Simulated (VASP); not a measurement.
# NaCl: the band gap, functional by functional

How does the band gap of NaCl depend on the functional? The starting structure is a measured crystal structure from the Crystallography Open Database. Cell and atoms stay as given. Meshes and data sets differ where the inputs say so.

Program: VASP 6.6.1. Level of theory: Kohn-Sham DFT with plane waves and PAW; LDA, PBE, r2SCAN, TB-mBJ, HSE06, PBE0 and r2SCAN-EpsX. Results are calculated unless marked as measured.

The database entry behind the starting cell differs from later determinations by our own check (about 0.6 % short), so it need not match the best structure at ambient conditions.

## Step 1: Starting point

It takes space group Fm-3m (No. 225, cubic). The conventional cell has a = 5.604 Å, b = 5.604 Å, c = 5.604 Å, α = 90.00°, β = 90.00°, γ = 90.00°. Nearest to Cl lie 6 Na at 2.80 Å. Na has 6 Cl at 2.80 Å nearest. Farther neighbours and most contacts between anions are not listed.

## Step 2: Bands with LDA

LDA, the lowest rung, knows the local density alone.

The input, INCAR:

```
SYSTEM = NaCl
PREC = Accurate
ENCUT = 350
EDIFF = 1E-06
NELM = 100
ISMEAR = 0
SIGMA = 0.03
LREAL = .FALSE.
ALGO = Normal
GGA = CA
NBANDS = 19
LORBIT = 11
LWAVE = .FALSE.
LCHARG = .FALSE.
KPAR = 4
LASPH = .TRUE.
```

The input, POSCAR:

```
NaCl
1.0
    0.0000000000      2.8017500000      2.8017500000
    2.8017500000      0.0000000000      2.8017500000
    2.8017500000      2.8017500000      0.0000000000
Cl Na
1 1
Direct
    0.5000000000      0.5000000000      0.5000000000
    0.0000000000      0.0000000000      0.0000000000
```

The input, KPOINTS:

```
Automatic mesh
0
Gamma
6 6 6
0 0 0
```

The input, KPOINTS_OPT:

```
Line mode
10
Line-mode
Reciprocal
  0.00000000   0.00000000   0.00000000 GAMMA
  0.50000000   0.00000000   0.50000000 X

  0.50000000   0.00000000   0.50000000 X
  0.50000000   0.25000000   0.75000000 W

  0.50000000   0.25000000   0.75000000 W
  0.37500000   0.37500000   0.75000000 K

  0.37500000   0.37500000   0.75000000 K
  0.00000000   0.00000000   0.00000000 GAMMA

  0.00000000   0.00000000   0.00000000 GAMMA
  0.50000000   0.50000000   0.50000000 L

  0.50000000   0.50000000   0.50000000 L
  0.62500000   0.25000000   0.62500000 U

  0.62500000   0.25000000   0.62500000 U
  0.50000000   0.25000000   0.75000000 W

  0.50000000   0.25000000   0.75000000 W
  0.50000000   0.50000000   0.50000000 L

  0.50000000   0.50000000   0.50000000 L
  0.37500000   0.37500000   0.75000000 K

  0.62500000   0.25000000   0.62500000 U
  0.50000000   0.00000000   0.50000000 X
```

The projector-augmented-wave data sets are Cl and Na_pv (LDA family, release 64).

Started as:

```bash
$ mpirun -np 4 vasp_std
```

Log:

```text
[banner, memory and clock lines left out]
running    4 mpi-ranks, on    1 nodes
 distrk:  each k-point on    1 cores,    4 groups
 distr:  one band on    1 cores,    1 groups

 POSCAR found type information on POSCAR ClNa
 POSCAR found :  2 types and       2 ions
 LDA part: xc-table for (Slater(with rela. corr.)+CA(PZ))
 , standard interpolation
 POSCAR, INCAR and KPOINTS ok, starting setup
 FFT: planning ... GRIDC
 FFT: planning ... GRID_SOFT
 FFT: planning ... GRID
 WAVECAR not read
 entering main loop
       N       E                     dE             d eps       ncg     rms          rms(c)
DAV:   1     0.861981022616E+02    0.86198E+02   -0.51880E+03   624   0.560E+02
DAV:   2    -0.157875496237E+01   -0.87777E+02   -0.81684E+02   721   0.191E+02
DAV:   3    -0.749931726103E+01   -0.59206E+01   -0.58726E+01   725   0.491E+01
[... 6 lines left out ...]
DAV:  10    -0.736772227134E+01    0.20937E-04   -0.13449E-04   779   0.658E-02    0.231E-02
DAV:  11    -0.736772093886E+01    0.13325E-05   -0.57216E-06   705   0.174E-02    0.344E-03
DAV:  12    -0.736772098649E+01   -0.47636E-07   -0.13444E-07   405   0.265E-03
   1 F= -.73677210E+01 E0= -.73677210E+01  d E =-.310628E-19
 Start KPOINTS_OPT (optional k-point list driver)
k-point batch [1-16\100]
       N       E                     dE             ncg
DAV:   1    -0.111881237398E+04   -0.60511E+04      638
DAV:   2    -0.254718014645E+04   -0.14284E+04      733
DAV:   3    -0.264342128484E+04   -0.96241E+02      718
DAV:   4    -0.264454860249E+04   -0.11273E+01      759
DAV:   5    -0.264456417611E+04   -0.15574E-01      719
DAV:   6    -0.264456453036E+04   -0.35425E-03      751
DAV:   7    -0.264456454011E+04   -0.97494E-05      764
DAV:   8    -0.264456454035E+04   -0.24622E-06      514
[...]
k-point batch [97-100\100]
       N       E                     dE             ncg
DAV:   1     0.482060505314E+04   -0.18922E+04      152
DAV:   2     0.446293243337E+04   -0.35767E+03      192
DAV:   3     0.443864328777E+04   -0.24289E+02      191
DAV:   4     0.443839598187E+04   -0.24731E+00      181
DAV:   5     0.443839278415E+04   -0.31977E-02      192
DAV:   6     0.443839270991E+04   -0.74240E-04      189
DAV:   7     0.443839270773E+04   -0.21785E-05      192
DAV:   8     0.443839270768E+04   -0.58248E-07      109
```

Elapsed: 7.2 s, on 4 MPI ranks of Intel Xeon Platinum 8488C (Sapphire Rapids), shared host; peak memory 0.49 GiB.

Lines that name or quote the potential files are left out of all logs, and their timing lines are given in words.

From OUTCAR (step 2):

```text
ion  position               nearest neighbor table
   1  0.500  0.500  0.500-
   2  0.000  0.000  0.000-

  LATTYP: Found a face centered cubic cell.
 ALAT       =     5.6035000000

 Subroutine GETGRP returns: Found 48 space group operations
 (whereof 48 operations were pure point group operations)

The static configuration has the point symmetry O_h .

 Found     16 irreducible k-points:

   k-points           NKPTS =     16   k-points in BZ     NKDIM =     16   number of bands    NBANDS=     19

   dimension x,y,z NGX =    24 NGY =   24 NGZ =   24
   dimension x,y,z NGXF=    48 NGYF=   48 NGZF=   48

   ENCUT  =  350.0 eV  25.72 Ry    5.07 a.u.   6.04  6.04  6.04*2*pi/ulx,y,z

   NELECT =      14.0000    total number of electrons

 k-points in reciprocal lattice and weights: Automatic mesh
   0.00000000  0.00000000  0.00000000       0.005
   0.16666667  0.00000000  0.00000000       0.037
   0.33333333  0.00000000  0.00000000       0.037
   0.50000000  0.00000000  0.00000000       0.019
   0.16666667  0.16666667  0.00000000       0.028
   0.33333333  0.16666667  0.00000000       0.111
   0.50000000  0.16666667  0.00000000       0.111
  -0.33333333  0.16666667  0.00000000       0.111
  -0.16666667  0.16666667  0.00000000       0.056
[...]
-0.33333333  0.33333333  0.16666667       0.111
  -0.33333333  0.50000000  0.16666667       0.056

 average (electrostatic) potential at core
       1 -97.5563       2 -45.9656
[... 22 lines left out ...]
      4     -13.3746      2.00000
      5      -1.4958      2.00000
      6      -0.9093      2.00000
      7      -0.9093      2.00000
      8       4.7870      0.00000
      9       9.2080      0.00000
     10      10.3239      0.00000
     11      10.3239      0.00000
     12      11.9332      0.00000
    ...

 k-point     3 :       0.3333    0.0000    0.0000
  band No.  band energies     occupation
    ...
      3     -21.5721      2.00000
      4     -13.1862      2.00000
      5      -2.4973      2.00000
      6      -1.0521      2.00000
      7      -1.0521      2.00000
      8       5.8952      0.00000
      9       9.0043      0.00000
     10      10.1269      0.00000
     11      10.1269      0.00000
     12      13.0459      0.00000
    ...

  Total       -0.5743909     -0.5743909     -0.5743909      0.0000000     -0.0000000      0.0000000
  in kB      -20.9218470    -20.9218470    -20.9218470      0.0000000     -0.0000000      0.0000000
  external PRESSURE =     -20.9218470 kB  Pullay stress =       0.0000000 kB

  energy-cutoff  :      350.00
  volume of cell :       43.99
      direct lattice vectors                 reciprocal lattice vectors
     0.000000000  2.801750000  2.801750000    -0.178459891  0.178459891  0.178459891
     2.801750000  0.000000000  2.801750000     0.178459891 -0.178459891  0.178459891
     2.801750000  2.801750000  0.000000000     0.178459891  0.178459891 -0.178459891

 POSITION                                       TOTAL-FORCE (eV/Angst)
 -----------------------------------------------------------------------------------
      2.80175      2.80175      2.80175         0.000000      0.000000      0.000000
      0.00000      0.00000      0.00000        -0.000000     -0.000000     -0.000000
 -----------------------------------------------------------------------------------
    total drift:                                0.000000     -0.000000     -0.000000

  FREE ENERGIE OF THE ION-ELECTRON SYSTEM (eV)
  ---------------------------------------------------
  free  energy   TOTEN  =        -7.3677209865 eV

  energy  without entropy=       -7.3677209865  energy(sigma->0) =       -7.36772099

 total charge
# of ion       s       p       d       tot
------------------------------------------
    1        1.584   3.545   0.000   5.129
    2        0.047   5.978   0.000   6.025
--------------------------------------------------
tot          1.631   9.524   0.000  11.155

[... 3 further parts left out ...]
```

At this level the cell is under a tension of 2.1 GPa, so at these settings it is away from equilibrium.

LDA gives a direct gap of 4.771 eV.

## Step 3: Bands with PBE

PBE, the usual starting point, adds the gradient of the density.

INCAR, as its differences from that of step 2:

```diff
@@ -9,3 +9,3 @@
 ALGO = Normal
-GGA = CA
+GGA = PE
 NBANDS = 19
```

POSCAR is that of step 2.

KPOINTS is that of step 2.

KPOINTS_OPT is that of step 2.

Potentials, in the order of the species: Cl and Na_pv (PBE family, release 64).

Started as:

```bash
$ mpirun -np 4 vasp_std
```

Log:

```text
[banner, memory and clock lines left out]
running    4 mpi-ranks, on    1 nodes
[...]
LDA part: xc-table for (Slater+PW92), standard interpolation
 POSCAR, INCAR and KPOINTS ok, starting setup
[...]
entering main loop
       N       E                     dE             d eps       ncg     rms          rms(c)
DAV:   1     0.882009361473E+02    0.88201E+02   -0.52228E+03   641   0.570E+02
DAV:   2    -0.785154960306E+00   -0.88986E+02   -0.82851E+02   714   0.197E+02
DAV:   3    -0.689520321523E+01   -0.61100E+01   -0.60662E+01   749   0.501E+01
DAV:   4    -0.696323691198E+01   -0.68034E-01   -0.67998E-01   734   0.544E+00
[...]
DAV:   9    -0.676952837833E+01    0.24456E-03   -0.32902E-04   711   0.102E-01    0.184E-01
DAV:  10    -0.676960598097E+01   -0.77603E-04   -0.17089E-04   673   0.800E-02    0.283E-02
DAV:  11    -0.676960695359E+01   -0.97261E-06   -0.49261E-06   762   0.169E-02
   1 F= -.67696070E+01 E0= -.67696070E+01  d E =-.682559E-25
 Start KPOINTS_OPT (optional k-point list driver)
k-point batch [1-16\100]
       N       E                     dE             ncg
DAV:   1    -0.104107783303E+04   -0.59733E+04      646
DAV:   2    -0.249627139995E+04   -0.14552E+04      731
DAV:   3    -0.259742872111E+04   -0.10116E+03      732
DAV:   4    -0.259869338574E+04   -0.12647E+01      751
DAV:   5    -0.259871166159E+04   -0.18276E-01      700
DAV:   6    -0.259871210336E+04   -0.44176E-03      756
DAV:   7    -0.259871211649E+04   -0.13128E-04      761
DAV:   8    -0.259871211684E+04   -0.35717E-06      567
[...]
k-point batch [97-100\100]
       N       E                     dE             ncg
DAV:   1     0.484307845006E+04   -0.18697E+04      152
DAV:   2     0.447627858326E+04   -0.36680E+03      184
DAV:   3     0.445036569667E+04   -0.25913E+02      196
DAV:   4     0.445008442889E+04   -0.28127E+00      173
DAV:   5     0.445008067394E+04   -0.37550E-02      200
DAV:   6     0.445008058486E+04   -0.89071E-04      178
DAV:   7     0.445008058213E+04   -0.27395E-05      200
DAV:   8     0.445008058205E+04   -0.77653E-07      109
```

Wall time 8.2 s (4 MPI ranks); peak memory 0.5 GiB; 19 s of CPU time.

Parts of OUTCAR (step 3):

```text
  Total        0.3424091      0.3424091      0.3424091     -0.0000000      0.0000000      0.0000000
  in kB       12.4720470     12.4720470     12.4720470     -0.0000000      0.0000000      0.0000000
  external PRESSURE =      12.4720470 kB  Pullay stress =       0.0000000 kB

 POSITION                                       TOTAL-FORCE (eV/Angst)
 -----------------------------------------------------------------------------------
      2.80175      2.80175      2.80175        -0.000000      0.000000      0.000000
      0.00000      0.00000      0.00000         0.000000     -0.000000     -0.000000
 -----------------------------------------------------------------------------------
    total drift:                                0.000000     -0.000000     -0.000000

  FREE ENERGIE OF THE ION-ELECTRON SYSTEM (eV)
  ---------------------------------------------------
  free  energy   TOTEN  =        -6.7696069536 eV

  energy  without entropy=       -6.7696069536  energy(sigma->0) =       -6.76960695

[... 2 parts as in an earlier step ...]

[... 1 further part left out ...]
[key lines of the parts left out:]
E-fermi :  -0.4044
```

PBE gives a direct gap of 5.178 eV. The least gap is +0.407 eV from that of LDA.

## Step 4: Bands with r2SCAN

r2SCAN adds the kinetic-energy density, costs more than a GGA and is run with LASPH.

INCAR, as its differences from that of step 3:

```diff
@@ -9,3 +9,4 @@
 ALGO = Normal
-GGA = PE
+METAGGA = R2SCAN
+LASPH = .TRUE.
 NBANDS = 19
@@ -15,2 +16 @@
 KPAR = 4
-LASPH = .TRUE.
```

POSCAR is that of step 3.

KPOINTS is that of step 3.

KPOINTS_OPT is that of step 3.

Started as:

```bash
$ mpirun -np 4 vasp_std
```

Log:

```text
[banner, memory and clock lines left out]
running    4 mpi-ranks, on    1 nodes
[...]
|                                                                             |
|               ----> ADVICE to this user running VASP <----                  |
|                                                                             |
|     You enforced a specific xc type in the INCAR file but a different       |
|     [... a line on the potential file left out ...]
|     I HOPE YOU KNOW WHAT YOU ARE DOING!                                     |
|                                                                             |

 LDA part: xc-table for (None), standard interpolation
 POSCAR, INCAR and KPOINTS ok, starting setup
[...]
entering main loop
       N       E                     dE             d eps       ncg     rms          rms(c)
DAV:   1     0.836374612026E+02    0.83637E+02   -0.53188E+03   639   0.584E+02
DAV:   2    -0.952763944764E+01   -0.93165E+02   -0.86672E+02   711   0.207E+02
[...]
DAV:  16    -0.137880273680E+02    0.12258E-05   -0.32580E-09   328   0.396E-04    0.246E-04
DAV:  17    -0.137880270863E+02    0.28173E-06   -0.87094E-10   331   0.179E-04
   1 F= -.13788027E+02 E0= -.13788027E+02  d E =-.157613E-18
 Start KPOINTS_OPT (optional k-point list driver)
k-point batch [1-16\100]
       N       E                     dE             ncg
DAV:   1    -0.117003067954E+04   -0.61023E+04      651
DAV:   2    -0.267859626573E+04   -0.15086E+04      755
DAV:   3    -0.278063635374E+04   -0.10204E+03      711
DAV:   4    -0.278191868940E+04   -0.12823E+01      759
DAV:   5    -0.278193769743E+04   -0.19008E-01      719
DAV:   6    -0.278193818316E+04   -0.48573E-03      780
DAV:   7    -0.278193819826E+04   -0.15094E-04      743
DAV:   8    -0.278193819869E+04   -0.42908E-06      542
[...]
k-point batch [97-100\100]
       N       E                     dE             ncg
DAV:   1     0.481621669665E+04   -0.18966E+04      152
DAV:   2     0.443153358926E+04   -0.38468E+03      179
DAV:   3     0.440445800008E+04   -0.27076E+02      207
DAV:   4     0.440413110581E+04   -0.32689E+00      173
DAV:   5     0.440412625573E+04   -0.48501E-02      184
DAV:   6     0.440412613336E+04   -0.12237E-03      194
DAV:   7     0.440412612924E+04   -0.41222E-05      184
DAV:   8     0.440412612912E+04   -0.12544E-06      138
```

The job ended after 17 s (4 MPI ranks; peak memory 0.51 GiB; 53 s of CPU time).

Parts of OUTCAR (step 4):

```text
  Total       -0.1129547     -0.1129547     -0.1129547     -0.0000000     -0.0000000      0.0000000
  in kB       -4.1143093     -4.1143093     -4.1143093     -0.0000000     -0.0000000      0.0000000
  external PRESSURE =      -4.1143093 kB  Pullay stress =       0.0000000 kB

  FREE ENERGIE OF THE ION-ELECTRON SYSTEM (eV)
  ---------------------------------------------------
  free  energy   TOTEN  =       -13.7880270863 eV

  energy  without entropy=      -13.7880270863  energy(sigma->0) =      -13.78802709

[... 3 parts as in an earlier step ...]

[... 1 further part left out ...]
[key lines of the parts left out:]
E-fermi :  -0.8701
```

r2SCAN gives a direct gap of 6.003 eV. The least gap is +1.232 eV from that of LDA.

## Step 5: Bands with TB-mBJ

TB-mBJ is a local potential fitted to gaps: it costs far less than a hybrid but gives no energy. Its energies, forces and stress mean nothing.

INCAR, as its differences from that of step 4:

```diff
@@ -4,3 +4,3 @@
 EDIFF = 1E-06
-NELM = 100
+NELM = 150
 ISMEAR = 0
@@ -9,3 +9,3 @@
 ALGO = Normal
-METAGGA = R2SCAN
+METAGGA = MBJ
 LASPH = .TRUE.
```

POSCAR is that of step 4.

KPOINTS is that of step 4.

KPOINTS_OPT is that of step 4.

Started as:

```bash
$ mpirun -np 4 vasp_std
```

Log:

```text
[banner, memory and clock lines left out]
running    4 mpi-ranks, on    1 nodes
[...]
[... a notice as in an earlier step ...]

 LDA part: xc-table for (None), standard interpolation
 POSCAR, INCAR and KPOINTS ok, starting setup
[...]
entering main loop
       N       E                     dE             d eps       ncg     rms          rms(c)
DAV:   1     0.150401675766E+03    0.15040E+03   -0.50900E+03   633   0.562E+02
DAV:   2     0.595837043471E+02   -0.90818E+02   -0.84288E+02   714   0.199E+02
DAV:   3     0.534289839820E+02   -0.61547E+01   -0.61111E+01   771   0.490E+01
DAV:   4     0.533615208329E+02   -0.67463E-01   -0.67430E-01   706   0.535E+00
[...]
DAV:   8     0.521546167290E+02   -0.62324E+00   -0.14316E+00   637   0.562E+00    0.131E+01
DAV:   9     0.530897795904E+02    0.93516E+00   -0.99017E-01   653   0.514E+00    0.928E+00
DAV:  10     0.562986199097E+02    0.32088E+01   -0.67747E+00   626   0.121E+01    0.164E+01
[... 130 further cycles ...]
[...]
|     density mixing parameters otherwise.                                    |
|                                                                             |

   1 F= 0.58217489E+02 E0= 0.58217489E+02  d E =-.217590E-18
 Start KPOINTS_OPT (optional k-point list driver)
k-point batch [1-16\100]
       N       E                     dE             ncg
DAV:   1     0.397944558579E+03   -0.45343E+04      638
DAV:   2    -0.108917589406E+04   -0.14871E+04      695
DAV:   3    -0.117787030086E+04   -0.88694E+02      700
DAV:   4    -0.117890141648E+04   -0.10311E+01      719
DAV:   5    -0.117891545363E+04   -0.14037E-01      741
DAV:   6    -0.117891581198E+04   -0.35836E-03      762
DAV:   7    -0.117891582416E+04   -0.12174E-04      753
DAV:   8    -0.117891582455E+04   -0.38930E-06      629
[...]
k-point batch [97-100\100]
       N       E                     dE             ncg
DAV:   1     0.518698861043E+04   -0.15258E+04      152
DAV:   2     0.482473064786E+04   -0.36226E+03      187
DAV:   3     0.480338479301E+04   -0.21346E+02      175
DAV:   4     0.480312948319E+04   -0.25531E+00      176
DAV:   5     0.480312618315E+04   -0.33000E-02      181
DAV:   6     0.480312609398E+04   -0.89170E-04      184
DAV:   7     0.480312609071E+04   -0.32659E-05      194
DAV:   8     0.480312609060E+04   -0.11140E-06      128
```

Elapsed: 35 s, on 4 MPI ranks; peak memory 0.51 GiB.

OUTCAR, selected parts (step 5):

```text
  Total        0.1344555      0.1344555      0.1344555      0.0000000      0.0000000     -0.0000000
  in kB        4.8974623      4.8974623      4.8974623      0.0000000      0.0000000     -0.0000000
  external PRESSURE =       4.8974623 kB  Pullay stress =       0.0000000 kB

 POSITION                                       TOTAL-FORCE (eV/Angst)
 -----------------------------------------------------------------------------------
      2.80175      2.80175      2.80175         0.000000     -0.000000      0.000000
      0.00000      0.00000      0.00000        -0.000000      0.000000     -0.000000
 -----------------------------------------------------------------------------------
    total drift:                                0.000000     -0.000000     -0.000000

  FREE ENERGIE OF THE ION-ELECTRON SYSTEM (eV)
  ---------------------------------------------------
  free  energy   TOTEN  =        58.2174885754 eV

  energy  without entropy=       58.2174885754  energy(sigma->0) =       58.21748858

[... 2 parts as in an earlier step ...]

[... 1 further part left out ...]
[key lines of the parts left out:]
E-fermi :   7.5157
```

The log as kept lacks single lines of electronic cycles.

The electronic loop didn't reach EDIFF within its 150 cycles (NELM).

## Going back to the run that failed

The band run in step 5 didn't reach self-consistency in the 150 steps that NELM allowed. Late in its longest cycle it stood at:

```text
DAV: 148     0.569062692526E+02   -0.12947E+01   -0.43007E+00   693   0.132E+01    0.152E+02
DAV: 149     0.212226534449E+02   -0.35684E+02   -0.13443E+02   739   0.916E+01    0.148E+02
DAV: 150     0.582174885754E+02    0.36995E+02   -0.20617E+02   635   0.818E+01
```

VASP says so:

```text
|     The electronic self-consistency was not achieved in the given           |
|     number of steps (NELM). The forces and other quantities evaluated       |
|     might not be reliable so examine the results carefully. If you find     |
|     spurious results, we suggest increasing NELM, if you were close to      |
|     convergence or switching to a different ALGO or adjusting the           |
|     density mixing parameters otherwise.                                    |
```

The first run and the new tries:

| run | outcome | wall time |
| --- | --- | --- |
| first run | not converged after 150 cycles | 35 s |
| the same settings | not converged after 150 cycles | 55 s |
| gentler mixing of the density and more electronic steps | stopped with an error | 30 s |
| the data sets Cl_GW + Na_sv_GW at 520 eV and more electronic steps | converged after 85 cycles | 64 s |

The first run was on 4 MPI ranks of Intel Xeon Platinum 8488C (Sapphire Rapids), shared host. The new runs used another build of VASP 6.6.1, on 4 MPI ranks of AMD EPYC (Zen 3) in a virtual machine, shared host. The input that worked differs from the first in these lines:

```diff
-ENCUT = 350
+ENCUT = 520
-NELM = 150
+NELM = 300
-NBANDS = 19
```

Started by `mpirun -np 4 vasp_std`, it ends with:

```text
DAV:  83     0.537746801905E+02   -0.50379E-04   -0.14308E-08   200   0.170E-03    0.102E-04
DAV:  84     0.537746452610E+02   -0.34929E-04   -0.53869E-09   204   0.104E-03    0.957E-05
DAV:  85     0.537746456752E+02    0.41421E-06   -0.12606E-09   196   0.531E-04
   1 F= 0.53774646E+02 E0= 0.53774646E+02  d E =-.284887E-21
```

Among its results: gap 8.178 eV. The run that converged has the data sets Cl_GW and Na_sv_GW in place of Cl and Na_pv. Gentler mixing on the first data sets didn't help. The new run's energies have another zero than those of runs on the first data sets.

(Continued in part 2 of 2.)

[Lines on the potential files, build, host, timing and source positions are cut from VASP's logs without a mark.]

[Logs are printed without paths, hosts, clocks, repeated set-up lines and the standing remarks that a program may print on its own settings, such as how far it seeks lower states.]

[Hosts, paths, dates, database ids (printed as entryN), source tags and the programs' standing remarks are cut or masked in the printed files.]
